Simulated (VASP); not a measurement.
Crystal: Si6Sn.

```
Si Sn
1.0
     7.00000    0.00000    0.00000
    -3.50000    6.06218    0.00000
     0.00000    0.00000    2.65000
Si Sn
6 1
Direct
  0.28571 0.42857 0.00000
  0.42857 0.14286 0.00000
  0.85714 0.28571 0.00000
  0.57143 0.85714 0.00000
  0.71429 0.57143 0.00000
  0.14286 0.71429 0.00000
  0.00000 0.00000 0.00000
```

- Program: VASP 6.6.1
- Task: relaxation of cell and atoms
- Functional: PBE
- Potentials or basis: VASP PAW PBE potentials, release 64 (Si, Sn_d)
- Cutoff: 600 eV
- k mesh: 3 × 3 × 6
- Occupations: gaussian, width 0.2 eV
- Spin: no spin polarisation

At the start: pressure 7.8 GPa; volume 16.06 Å³/atom.

How do energy, volume and symmetry change on relaxing?

Over 10 steps the energy falls by 142.8 meV/atom and the volume is 17.27 Å³/atom (+7.5 %); space group P6/m (No. 175, to 0.05 Å).

The path:
```csv
step,energy change (eV),largest force (eV/Å),pressure (GPa),volume (Å³)
1,0.0000,1.2487,7.78,112.45
2,-0.5640,0.4701,-1.91,124.91
3,-0.8138,0.6243,0.22,120.21
4,-0.8143,0.6311,0.32,120.04
5,-0.9204,0.4128,-0.97,121.35
6,-0.9501,0.2241,-1.80,122.50
7,-0.9948,0.1289,0.44,120.09
8,-0.9952,0.1172,0.22,120.31
9,-0.9989,0.0898,-0.03,120.64
10,-0.9998,0.0741,-0.21,120.89
```

Final structure:
```xyz
7
Lattice="7.3552 0.0000 0.0000 -3.6776 6.3698 0.0000 0.0000 0.0000 2.5803" Properties=species:S:1:pos:R:3 pbc="T T T"
Si    0.5621    2.8549    2.5803
Si    2.7535    0.9407    0.0000
Si    5.1638    1.9142    2.5803
Si    0.9241    5.4291    0.0000
Si    3.1155    3.5149    0.0000
Si   -1.4862    4.4556    0.0000
Sn    0.0000    0.0000    0.0000
```

Caveat: the k points lie up to 0.41 Å⁻¹ apart in the final cell; the relaxation stopped at a loose force limit of 0.08 eV/Å, so its end isn't a converged minimum.

The PBE cell relaxation behind this (7 atoms in its input) needed 5.6 min (wall time) on one MPI rank of Intel Xeon 6975P-C. Command: `mpirun -np 1 vasp_std > vasp.out`. The host was shared with other jobs, which can slow a run.

Refining the calculation:

The output of the VASP run above holds a warning:

```
Your highest band is occupied at some k-points! Unless you are
performing a calculation for an insulator or semiconductor, without
unoccupied bands, you have included TOO FEW BANDS!! Please increase
the parameter NBANDS in file INCAR to ensure that the highest band
is unoccupied at all k-points. It is always recommended to include
a few unoccupied bands to accelerate the convergence of
molecular-dynamics runs (even for insulators or semiconductors),
since the presence of unoccupied bands improves wavefunction
prediction and helps to suppress 'band-crossings'.
```

With 23 bands the highest one wasn't always empty. A run without an empty band can't tell whether further states should be occupied, and if they should, its results are off.

So the calculation was run again with this line in the INCAR, all else as before:

```
NBANDS = 33
```

The warning no longer appears.

|  | first run | second run |
| --- | --- | --- |
| relaxed volume per atom (Å³) | 17.27 | 17.29 |
| relaxed length of the first cell vector (Å) | 7.355 | 7.359 |
| relaxed length of the third cell vector (Å) | 2.580 | 2.581 |

Here the values hardly move, which could only be known by checking.

Both runs used VASP 6.6.1, the later one in a build with local bug fixes. The second took 210 s on one core of an Intel Xeon 6975P-C, on a shared host.
